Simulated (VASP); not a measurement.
Write the native input for VASP 6.6.1 that does the following.

```
Task                   : single point
Functional             : r2SCAN
Potentials or basis    : VASP PAW PBE potentials, release 64 (Ce)
Cutoff                 : 520 eV
k mesh                 : 12 × 12 × 12
Occupations            : fermi-dirac, width 0.6 eV
Spin                   : no spin polarisation
Dipole correction      : no
Further INCAR settings : ALGO = Normal; EDIFF = 1e-07; NBANDS = 12
```

Crystal: Ce.

```xyz
1
Lattice="0.0000 2.3390 2.3390 2.3390 0.0000 2.3390 2.3390 2.3390 0.0000" Properties=species:S:1:pos:R:3 pbc="T T T"
Ce    0.0000    0.0000    0.0000
```

These files were run (other wordings do the same):

POSCAR

```
Ce
1.0
    0.0000000000      2.3390384114      2.3390384114
    2.3390384114      0.0000000000      2.3390384114
    2.3390384114      2.3390384114      0.0000000000
Ce
1
Direct
    0.0000000000      0.0000000000      0.0000000000
```

INCAR.step1

```
PREC = Accurate
ENCUT = 520
ISMEAR = -1
SIGMA = 0.6
LREAL = False
LASPH = True
NELM = 80
NBANDS = 12
GGA = PE
ALGO = Normal
EDIFF = 1E-4
LWAVE = True
LCHARG = False
```

INCAR.step2

```
PREC = Accurate
ENCUT = 520
EDIFF = 1E-7
ISMEAR = -1
SIGMA = 0.6
LREAL = False
LASPH = True
NELM = 80
ALGO = Normal
ISIF = 2
LWAVE = False
LCHARG = True
METAGGA = R2SCAN
LMIXTAU = True
LELF = True
LVHAR = True
NBANDS = 12
ISTART = 1
```

KPOINTS

```
regular mesh
0
Gamma
  12 12 12
```

Potentials or basis: VASP PAW PBE potentials, release 64 (Ce).

Command:

```sh
$ cat potpaw_PBE.64/Ce/POTCAR > POTCAR
$ cp INCAR.step1 INCAR
$ mpirun -np 1 vasp_std > vasp.out
$ cp INCAR.step2 INCAR
$ mpirun -np 1 vasp_std > vasp.out
```

Results of the run:

```yaml
Pressure: 9.8 GPa
Band_gap_on_the_k_mesh: zero (band 6 reaches 10.81 eV, above the bottom of band 7 at 10.14 eV)
```

Caveat: the PAW data sets were made with another functional, which shifts forces and pressure a little; spin-orbit coupling is left out, which moves the levels of the heavy elements.

Wall time 4 min on 1 thread of Intel(R) Xeon(R) Platinum 8259CL CPU @ 2.50GHz (Skylake/Cascade Lake) (shared host), peak memory 0.2 GiB.

A closer look at the VASP input:

The output of the VASP run above holds a warning:

```
Your highest band is occupied at some k-points! Unless you are
performing a calculation for an insulator or semiconductor, without
unoccupied bands, you have included TOO FEW BANDS!! Please increase
the parameter NBANDS in file INCAR to ensure that the highest band
is unoccupied at all k-points. It is always recommended to include
a few unoccupied bands to accelerate the convergence of
molecular-dynamics runs (even for insulators or semiconductors),
since the presence of unoccupied bands improves wavefunction
prediction and helps to suppress 'band-crossings'.
```

With 12 bands the highest one wasn't always empty. A run without an empty band can't tell whether further states should be occupied, and if they should, its results are off.

So the calculation was run again with this line in the INCAR, and nothing else changed:

```
NBANDS = 18
```

The warning no longer appears.

|  | first run | second run |
| --- | --- | --- |
| energy per atom, σ → 0 (eV) | -30.9440 | -30.9186 |
| pressure (GPa) | 9.81 | 10.52 |

With the change the energy per atom rises by 0.0254 eV and the pressure rises by 0.71 GPa. As far as this setting goes, the second run's values are the better ones. The other settings and the input cell are as before, and weren't tested.

Both runs used VASP 6.6.1, the later one in a build with local bug fixes that don't change this comparison. The second took 79 s on one core of an Intel Xeon 6975P-C, on a shared host.
